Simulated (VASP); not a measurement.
# GW on GaN, part 4 of 6

Aim: the quasiparticle gap of GaN, and what it costs to get it. The cell is of the zinc-blende type, one of the forms listed for this formula. The start is a computed cell from the Materials Project.

VASP 6.6.1, plane waves and PAW; the level of theory is named at each step.

So far, quasiparticle gap on the mesh (eV): step 4 (evGW0) 3.10. Also gap on the k-mesh (eV): step 3 (empty bands, functional PBE) 1.72.

### Step 5. QPGW0

This step: QPGW0 on PBE; plane waves and PAW (Ga_d_GW, N_GW) (VASP 6.6.1).

Here the orbitals are updated too, by diagonalising a Hermitian self-energy in the bands up to NBANDSGW.

INCAR reads:

```
SYSTEM = GaN
PREC = Accurate
ENCUT = 450
ISMEAR = 0
SIGMA = 0.01
LREAL = .FALSE.
GGA = PE
NBANDS = 152
ALGO = QPGW0
NELMGW = 4
ENCUTGW = 200
NOMEGA = 48
PRECFOCK = Fast
NBANDSGW = 32
LWAVE = .FALSE.
LCHARG = .FALSE.
```

POSCAR reads:

```
GaN
1.0
    0.0000000000      2.2535006075      2.2535006075
    2.2535006075      0.0000000000      2.2535006075
    2.2535006075      2.2535006075      0.0000000000
Ga N
1 1
Direct
    0.0000000000      0.0000000000      0.0000000000
    0.7500000000      0.7500000000      0.7500000000
```

KPOINTS reads:

```
Automatic mesh
0
Gamma
6 6 6
0 0 0
```

The projector-augmented-wave data sets are Ga_d_GW and N_GW (PBE family, release 64).

Run with:

```bash
> mpirun -np 8 vasp_std
```

The log of the run:

```text
[banner, memory and clock lines left out]
running    8 mpi-ranks, on    1 nodes
 distrk:  each k-point on    8 cores,    1 groups
 distr:  one band on    1 cores,    8 groups

 POSCAR found type information on POSCAR GaN
 POSCAR found :  2 types and       2 ions
 [... a notice as in an earlier step ...]

 [... a notice as in an earlier step ...]

 LDA part: xc-table for (Slater+PW92), standard interpolation
 found WAVECAR, reading the header
 POSCAR, INCAR and KPOINTS ok, starting setup
 FFT: planning ... GRIDC
 FFT: planning ... GRID_SOFT
 FFT: planning ... GRID
 reading WAVECAR
 the WAVECAR file was read successfully
 initial charge from wavefunction
 available memory per node:     86.14 GB, setting MAXMEM to     88209

 The Fermi energy was updated, please check that it is located mid-gap
 values below the HOMO (VB) or above the LUMO (CB) will cause erroneous energies
 E-fermi :   5.9591

 calculate exact exchange contribution
 the WAVEDER file was read successfully
energies w=
    0.000    0.000    0.760    0.000    1.518    0.000    2.269    0.000
    3.011    0.000    3.743    0.000    4.463    0.000    5.170    0.000
    5.864    0.000    6.545    0.000    7.214    0.000    7.872    0.000
    8.521    0.000    9.162    0.000    9.797    0.000   10.429    0.000
   11.059    0.000   11.691    0.000   12.327    0.000   12.970    0.000
   13.624    0.000   14.291    0.000   14.977    0.000   15.685    0.000
   16.419    0.000   17.187    0.000   17.994    0.000   18.848    0.000
   19.758    0.000   20.735    0.000   21.792    0.000   22.945    0.000
   24.215    0.000   25.625    0.000   27.209    0.000   29.008    0.000
   31.077    0.000   33.489    0.000   36.347    0.000   39.796    0.000
   44.047    0.000   49.425    0.000   56.446    0.000   65.999    0.000
   79.733    0.000  101.111    0.000  138.839    0.000  222.853    0.000
 responsefunction array rank=     176
 LDA part: xc-table for (Slater+PW92), standard interpolation

 min. memory requirement per mpi rank    311.1 MB, per node   2488.5 MB

 allocating   6 responsefunctions rank=   176
 shmem allocating  48 responsefunctions rank=   176
 response function shared by NCSHMEM nodes    1
 Doing            6  frequencies on each core in blocks of           48
NQ=   1    0.0000    0.0000    0.0000,
|.........|.........|.........|.........|.........|.........|.........|.........
 performed        711000 updates of chi_q(r,r)
[... 29 lines left out ...]
NQ=   9   -0.1667    0.1667    0.0000,
|.........|.........|.........|.........|.........|.........|.........|.........
 performed      14494000 updates of chi_q(r,r)
 total number of BLAS operations       2625.92 Gflops
NQ=  10    0.3333    0.3333    0.0000,
|.........|.........|.........|.........|.........|.........|.........|.........
 performed      15867000 updates of chi_q(r,r)
 total number of BLAS operations       2844.32 Gflops
NQ=  11    0.5000    0.3333    0.0000,
|.........|.........|.........|.........|.........|.........|.........|.........
 performed      18076000 updates of chi_q(r,r)
 total number of BLAS operations       3210.89 Gflops
NQ=  12   -0.3333    0.3333    0.0000,
|.........|.........|.........|.........|.........|.........|.........|.........
 performed      19974000 updates of chi_q(r,r)
 total number of BLAS operations       3517.13 Gflops
NQ=  13    0.5000    0.5000    0.0000,
|.........|.........|.........|.........|.........|.........|.........|.........
 performed      20977000 updates of chi_q(r,r)
 total number of BLAS operations       3697.75 Gflops
NQ=  14    0.5000    0.3333    0.1667,
|.........|.........|.........|.........|.........|.........|.........|.........
 performed      23478000 updates of chi_q(r,r)
 total number of BLAS operations       4130.21 Gflops
NQ=  15   -0.3333    0.3333    0.1667,
|.........|.........|.........|.........|.........|.........|.........|.........
 performed      25823000 updates of chi_q(r,r)
 total number of BLAS operations       4552.48 Gflops
NQ=  16   -0.3333    0.5000    0.1667,
|.........|.........|.........|.........|.........|.........|.........|.........
 performed      27731000 updates of chi_q(r,r)
 total number of BLAS operations       4895.95 Gflops
 resolving degeneracies of screened two electron integrals

 calculate QP shifts <psi_nk| G(iteration)W_0 |psi_nk>: iteration 1

 QP shifts <psi_nk| G(iteration)W_0 |psi_nk>: iteration 1
 NQ=           1  operations          48
 NQ=           2  operations           6
 NQ=           3  operations           6
 NQ=           4  operations          12
 NQ=           5  operations           8
 NQ=           6  operations           2
 NQ=           7  operations           2
 NQ=           8  operations           2
 NQ=           9  operations           4
 NQ=          10  operations           8
 NQ=          11  operations           2
 NQ=          12  operations           4
 NQ=          13  operations          16
 NQ=          14  operations           2
 NQ=          15  operations           2
 NQ=          16  operations           4
 allocating   6 responsefunctions rank=   176
[...]
NQ=   4    0.5000    0.0000    0.0000,
|.........|.........|.........|.........|.........|.........|.........|.........
 performed       4596000 updates of chi_q(r,r)
 total number of BLAS operations        898.78 Gflops
NQ=   5    0.1667    0.1667    0.0000,
|.........|.........|.........|.........|.........|.........|.........|.........
 performed       5969000 updates of chi_q(r,r)
 total number of BLAS operations       1155.93 Gflops
NQ=   6    0.3333    0.1667    0.0000,
|.........|.........|.........|.........|.........|.........|.........|.........
 performed       8178000 updates of chi_q(r,r)
 total number of BLAS operations       1553.68 Gflops
NQ=   7    0.5000    0.1667    0.0000,
|.........|.........|.........|.........|.........|.........|.........|.........
 performed      10387000 updates of chi_q(r,r)
 total number of BLAS operations       1930.51 Gflops
NQ=   8   -0.3333    0.1667    0.0000,
|.........|.........|.........|.........|.........|.........|.........|.........
 performed      12596000 updates of chi_q(r,r)
 total number of BLAS operations       2302.18 Gflops
NQ=   9   -0.1667    0.1667    0.0000,
|.........|.........|.........|.........|.........|.........|.........|.........
 performed      14494000 updates of chi_q(r,r)
 total number of BLAS operations       2625.92 Gflops
NQ=  10    0.3333    0.3333    0.0000,
|.........|.........|.........|.........|.........|.........|.........|.........
 performed      15867000 updates of chi_q(r,r)
 total number of BLAS operations       2844.32 Gflops
NQ=  11    0.5000    0.3333    0.0000,
|.........|.........|.........|.........|.........|.........|.........|.........
 performed      18076000 updates of chi_q(r,r)
 total number of BLAS operations       3210.89 Gflops
NQ=  12   -0.3333    0.3333    0.0000,
|.........|.........|.........|.........|.........|.........|.........|.........
 performed      19974000 updates of chi_q(r,r)
 total number of BLAS operations       3517.13 Gflops
NQ=  13    0.5000    0.5000    0.0000,
|.........|.........|.........|.........|.........|.........|.........|.........
 performed      20977000 updates of chi_q(r,r)
 total number of BLAS operations       3697.75 Gflops
NQ=  14    0.5000    0.3333    0.1667,
|.........|.........|.........|.........|.........|.........|.........|.........
 performed      23478000 updates of chi_q(r,r)
 total number of BLAS operations       4130.21 Gflops
NQ=  15   -0.3333    0.3333    0.1667,
|.........|.........|.........|.........|.........|.........|.........|.........
 performed      25823000 updates of chi_q(r,r)
 total number of BLAS operations       4552.48 Gflops
NQ=  16   -0.3333    0.5000    0.1667,
|.........|.........|.........|.........|.........|.........|.........|.........
 performed      27731000 updates of chi_q(r,r)
 total number of BLAS operations       4895.95 Gflops
 resolving degeneracies of screened two electron integrals

 QP shifts <psi_nk| G(iteration)W_0 |psi_nk>: iteration 3
 NQ=           1  operations          48
 NQ=           2  operations           6
 NQ=           3  operations           6
 NQ=           4  operations          12
 NQ=           5  operations           8
 NQ=           6  operations           2
 NQ=           7  operations           2
 NQ=           8  operations           2
 NQ=           9  operations           4
 NQ=          10  operations           8
 NQ=          11  operations           2
 NQ=          12  operations           4
 NQ=          13  operations          16
 NQ=          14  operations           2
 NQ=          15  operations           2
 NQ=          16  operations           4
 allocating   6 responsefunctions rank=   176
 shmem allocating  48 responsefunctions rank=   176
 response function shared by NCSHMEM nodes    1
 Doing            6  frequencies on each core in blocks of           48
NQ=   1    0.0000    0.0000    0.0000,
|.........|.........|.........|.........|.........|.........|.........|.........
 performed        711000 updates of chi_q(r,r)
[... 3 lines left out ...]
 performed       2084000 updates of chi_q(r,r)
 total number of BLAS operations        419.75 Gflops
NQ=   3    0.3333    0.0000    0.0000,
|.........|.........|.........|.........|.........|.........|.........|.........
 performed       3457000 updates of chi_q(r,r)
 total number of BLAS operations        676.90 Gflops
NQ=   4    0.5000    0.0000    0.0000,
|.........|.........|.........|.........|.........|.........|.........|.........
 performed       4596000 updates of chi_q(r,r)
 total number of BLAS operations        898.78 Gflops
NQ=   5    0.1667    0.1667    0.0000,
|.........|.........|.........|.........|.........|.........|.........|.........
 performed       5969000 updates of chi_q(r,r)
 total number of BLAS operations       1155.93 Gflops
NQ=   6    0.3333    0.1667    0.0000,
|.........|.........|.........|.........|.........|.........|.........|.........
 performed       8178000 updates of chi_q(r,r)
 total number of BLAS operations       1553.68 Gflops
NQ=   7    0.5000    0.1667    0.0000,
|.........|.........|.........|.........|.........|.........|.........|.........
 performed      10387000 updates of chi_q(r,r)
 total number of BLAS operations       1930.51 Gflops
NQ=   8   -0.3333    0.1667    0.0000,
|.........|.........|.........|.........|.........|.........|.........|.........
 performed      12596000 updates of chi_q(r,r)
 total number of BLAS operations       2302.18 Gflops
NQ=   9   -0.1667    0.1667    0.0000,
|.........|.........|.........|.........|.........|.........|.........|.........
 performed      14494000 updates of chi_q(r,r)
 total number of BLAS operations       2625.92 Gflops
NQ=  10    0.3333    0.3333    0.0000,
|.........|.........|.........|.........|.........|.........|.........|.........
 performed      15867000 updates of chi_q(r,r)
 total number of BLAS operations       2844.32 Gflops
NQ=  11    0.5000    0.3333    0.0000,
|.........|.........|.........|.........|.........|.........|.........|.........
 performed      18076000 updates of chi_q(r,r)
 total number of BLAS operations       3210.89 Gflops
NQ=  12   -0.3333    0.3333    0.0000,
|.........|.........|.........|.........|.........|.........|.........|.........
 performed      19974000 updates of chi_q(r,r)
 total number of BLAS operations       3517.13 Gflops
NQ=  13    0.5000    0.5000    0.0000,
|.........|.........|.........|.........|.........|.........|.........|.........
 performed      20977000 updates of chi_q(r,r)
 total number of BLAS operations       3697.75 Gflops
NQ=  14    0.5000    0.3333    0.1667,
|.........|.........|.........|.........|.........|.........|.........|.........
 performed      23478000 updates of chi_q(r,r)
 total number of BLAS operations       4130.21 Gflops
NQ=  15   -0.3333    0.3333    0.1667,
|.........|.........|.........|.........|.........|.........|.........|.........
 performed      25823000 updates of chi_q(r,r)
 total number of BLAS operations       4552.48 Gflops
NQ=  16   -0.3333    0.5000    0.1667,
|.........|.........|.........|.........|.........|.........|.........|.........
 performed      27731000 updates of chi_q(r,r)
 total number of BLAS operations       4895.95 Gflops
 resolving degeneracies of screened two electron integrals

 QP shifts <psi_nk| G(iteration)W_0 |psi_nk>: iteration 4
 NQ=           1  operations          48
 NQ=           2  operations           6
 NQ=           3  operations           6
 NQ=           4  operations          12
 NQ=           5  operations           8
 NQ=           6  operations           2
 NQ=           7  operations           2
 NQ=           8  operations           2
 NQ=           9  operations           4
 NQ=          10  operations           8
 NQ=          11  operations           2
 NQ=          12  operations           4
 NQ=          13  operations          16
 NQ=          14  operations           2
 NQ=          15  operations           2
 NQ=          16  operations           4
 entering main loop
```

Wall time 31 min (8 MPI ranks of AMD EPYC 7R43, shared host); peak memory 2.6 GiB; 4.1 h of CPU time.

From OUTCAR (step 5):

```text
   NELECT =      18.0000    total number of electrons

 E-fermi :   5.9591

 QP shifts <psi_nk| G(iteration)W_0 |psi_nk>: iteration 1
 k-point   1 :       0.0000    0.0000    0.0000
  band No. DFT-energies  QP-energies  QP-e(diag)   sigma(DFT)    Z            occupation
    ...
      6      -8.0769     -10.9305     -10.9269     -11.9678       0.7325       2.0000
      7       5.0978       4.4152       4.4159       4.2038       0.7628       2.0000
      8       5.0978       4.4152       4.4159       4.2038       0.7628       2.0000
      9       5.0978       4.4152       4.4159       4.2038       0.7628       2.0000
     10       6.8203       7.2826       7.3057       7.4281       0.7986       0.0000
     11      15.3897      16.0054      16.0109      16.1715       0.7945       0.0000
     12      15.3897      16.0054      16.0109      16.1715       0.7945       0.0000
     13      15.3897      16.0054      16.0109      16.1715       0.7945       0.0000
    ...

 k-point   2 :       0.1667    0.0000    0.0000
  band No. DFT-energies  QP-energies  QP-e(diag)   sigma(DFT)    Z            occupation
    ...
      6      -8.0783     -10.8439     -10.9238     -11.9673       0.7317       2.0000
      7       2.8139       1.9628       1.9714       1.6996       0.7561       2.0000
      8       4.8276       4.1072       4.1146       3.8911       0.7613       2.0000
      9       4.8276       4.1072       4.1146       3.8911       0.7613       2.0000
     10       8.4316       8.9849       8.9985       9.1519       0.7870       0.0000
     11      14.3525      15.0220      15.0289      15.2098       0.7890       0.0000
     12      15.7452      16.3800      16.3858      16.5573       0.7888       0.0000
     13      15.7452      16.3800      16.3858      16.5573       0.7888       0.0000
    ...

     32      59.5793      59.5793      59.5793      59.5793       1.0000       0.0000

 QP shifts <psi_nk| G(iteration)W_0 |psi_nk>: iteration 2
 k-point   1 :       0.0000    0.0000    0.0000
  band No. DFT-energies  QP-energies  QP-e(diag)   sigma(DFT)    Z            occupation
    ...
      6     -10.9305     -11.6667     -11.6640     -11.9352       0.7301       2.0000
      7       4.4152       4.1079       4.1256       4.0386       0.7690       2.0000
      8       4.4152       4.1079       4.1256       4.0386       0.7690       2.0000
      9       4.4152       4.1079       4.1256       4.0386       0.7690       2.0000
     10       7.2826       7.2934       7.2907       7.2927       0.8029       0.0000
     11      16.0054      16.1031      16.1039      16.1292       0.7956       0.0000
     12      16.0054      16.1031      16.1039      16.1292       0.7956       0.0000
     13      16.0054      16.1031      16.1039      16.1292       0.7956       0.0000
    ...

 QP shifts <psi_nk| G(iteration)W_0 |psi_nk>: iteration 3
 k-point   1 :       0.0000    0.0000    0.0000
  band No. DFT-energies  QP-energies  QP-e(diag)   sigma(DFT)    Z            occupation
    ...
      6     -11.6667     -11.8629     -11.8611     -11.9323       0.7320       2.0000
      7       4.1079       3.9024       3.9252       3.8704       0.7693       2.0000
      8       4.1079       3.9024       3.9252       3.8704       0.7693       2.0000
      9       4.1079       3.9024       3.9252       3.8704       0.7693       2.0000
     10       7.2934       7.2442       7.2361       7.2220       0.8034       0.0000
     11      16.1031      16.1360      16.1368      16.1453       0.7975       0.0000
     12      16.1031      16.1360      16.1368      16.1453       0.7975       0.0000
     13      16.1031      16.1360      16.1368      16.1453       0.7975       0.0000
    ...

 QP shifts <psi_nk| G(iteration)W_0 |psi_nk>: iteration 4
 k-point   1 :       0.0000    0.0000    0.0000
  band No. DFT-energies  QP-energies  QP-e(diag)   sigma(DFT)    Z            occupation
    ...
      6     -11.8629     -11.9319     -11.9301     -11.9549       0.7301       2.0000
      7       3.9024       3.8196       3.8405       3.8220       0.7696       2.0000
      8       3.9024       3.8196       3.8405       3.8220       0.7696       2.0000
      9       3.9024       3.8196       3.8405       3.8220       0.7696       2.0000
     10       7.2442       7.2254       7.2196       7.2135       0.8038       0.0000
     11      16.1360      16.1545      16.1556      16.1606       0.7970       0.0000
     12      16.1360      16.1545      16.1556      16.1606       0.7970       0.0000
     13      16.1360      16.1545      16.1556      16.1606       0.7970       0.0000
    ...

[... 16 parts as in an earlier step ...]

[... 29 further parts left out ...]
```

This step gave:

```
quasiparticle gap on the mesh                 : 3.406 eV
smallest direct quasiparticle gap on the mesh : 3.406 eV
```

QP gap by iteration, by row:

```
iteration  gap (eV)  direct gap (eV)
        1     2.867            2.867
        2     3.186            3.186
        3     3.342            3.342
        4     3.406            3.406
```

GW takes the gap from 1.722 to 3.406 eV. That is +303 meV against evGW0 on PBE. The last pass still moved it by +64 meV. Spin-orbit coupling is left out. The value holds for 152 bands, ENCUTGW = 200 eV and this mesh, and isn't shown to be converged in them.

### A fault in the set-up: too few frequencies

The main run discussed here is from another part, so its input isn't shown above.

One setting of the run of evGW0 on PBE for GaN with 152 bands and a gap of 3.102 eV needs a second look, although the log doesn't warn of it: the frequency grid. NOMEGA = 48 has to cover frequencies up to 223 eV, and near 10 eV its points are 0.63 eV apart. A coarse grid also brings a wide broadening, because the default CSHIFT goes as OMEGAMAX/NOMEGA, and that shifts the quasiparticle levels.

The rerun takes more frequencies, sets the end of the grid's dense part (OMEGAMAX), and fixes CSHIFT so that grid and broadening can be tested one at a time. After a fresh ground state and empty bands, the GW step runs with these changes:

```diff
-NOMEGA = 48
+NOMEGA = 384
+KPAR = 2
+MAXMEM = 1400
+OMEGAMAX = 30
+CSHIFT = 0.2
```

MAXMEM only caps each rank's memory and KPAR shares the k points among the ranks. Started by `mpirun -np 16 vasp_std`, it gives these band edges in OUTCAR:

```text
 k-point   1 :       0.0000    0.0000    0.0000
  band No. old QP-enery  QP-energies   sigma(KS)   T+V_ion+V_H  V^pw_x(r,r')   Z            occupation Imag(sigma)
    ...
      9       4.2587       4.2509     -18.5814      22.8299     -21.3413       0.7638       2.0000       0.0055
     10       7.3242       7.3222     -12.8571      20.1788      -9.0917       0.7973       0.0000      -0.0550
```

All runs of the test:

| run | NOMEGA | OMEGAMAX (eV) | CSHIFT (eV) | spacing near 10 eV (eV) | gap (eV) | wall time |
| --- | --- | --- | --- | --- | --- | --- |
| first run | 48 | default | default | 0.63 | 3.102 | 11 min |
| the same again | 48 | default | default | 0.63 | 3.102 | 7.1 min |
| test | 192 | 30 | 0.4 | 0.30 | 3.091 | 7.7 min |
| test | 192 | 30 | 0.2 | 0.30 | 3.071 | 7.9 min |
| rerun | 384 | 30 | 0.2 | 0.15 | 3.071 | 11 min |

Doubling the grid from 192 to 384 points moves the gap by 1 meV. Halving the broadening from 0.4 to 0.2 eV moves it by 20 meV. The rerun is thus converged in the frequency integration to about 0.02 eV. Differences are taken before rounding. The first run was on 8 MPI ranks of AMD EPYC 7R43 (Zen 3), shared host. The new runs used another build of VASP 6.6.1, on 16 MPI ranks of AMD EPYC (Zen 3) in a virtual machine, shared host.

Each of these GW runs was repeated in this way:

| run | first gap (eV) | rerun (eV) | change (eV) | NOMEGA | last doubling (eV) | wall time, on various hosts |
| --- | --- | --- | --- | --- | --- | --- |
| evGW0 on PBE | 3.102 | 3.071 | -0.031 | 48 → 384 | +0.001 | 11 min (8 ranks) → 11 min (16 ranks) |
| QPGW0 on PBE (step 5) | 3.406 | 3.411 | +0.005 | 48 → 768 | -0.007 | 31 min (8 ranks) → 24 min (8 ranks) |

The gaps move by -0.031 to +0.005 eV. The reruns' values replace the first ones, but for the doubts below. Any other number above that rests on the quasiparticle levels is still that of the coarse grid. The reruns keep the bands, response cutoff and k mesh of the first, so they say nothing about convergence in those.

- QPGW0 on PBE (step 5). Iterated levels are sensitive to grid and broadening: over the finer runs of its series the gap ranges from 3.39 to 3.42 eV, so the rerun's is at least that uncertain. The last of its 4 passes still moves the gap by 0.07 eV, so it hasn't reached self-consistency.

[end of part 4 of 6]

[Lines on the potential files, build, host, timing and source positions are cut from VASP's logs without a mark.]

[Logs are printed without paths, hosts, clocks, repeated set-up lines and the standing remarks that a program may print on its own settings, such as how far it seeks lower states.]

[Hosts, paths, dates, database ids (printed as entryN), source tags and the programs' standing remarks are cut or masked in the printed files.]

[Pressures printed for these runs are not shown converged in the cutoff: they can be off by several GPa and have the wrong sign.]
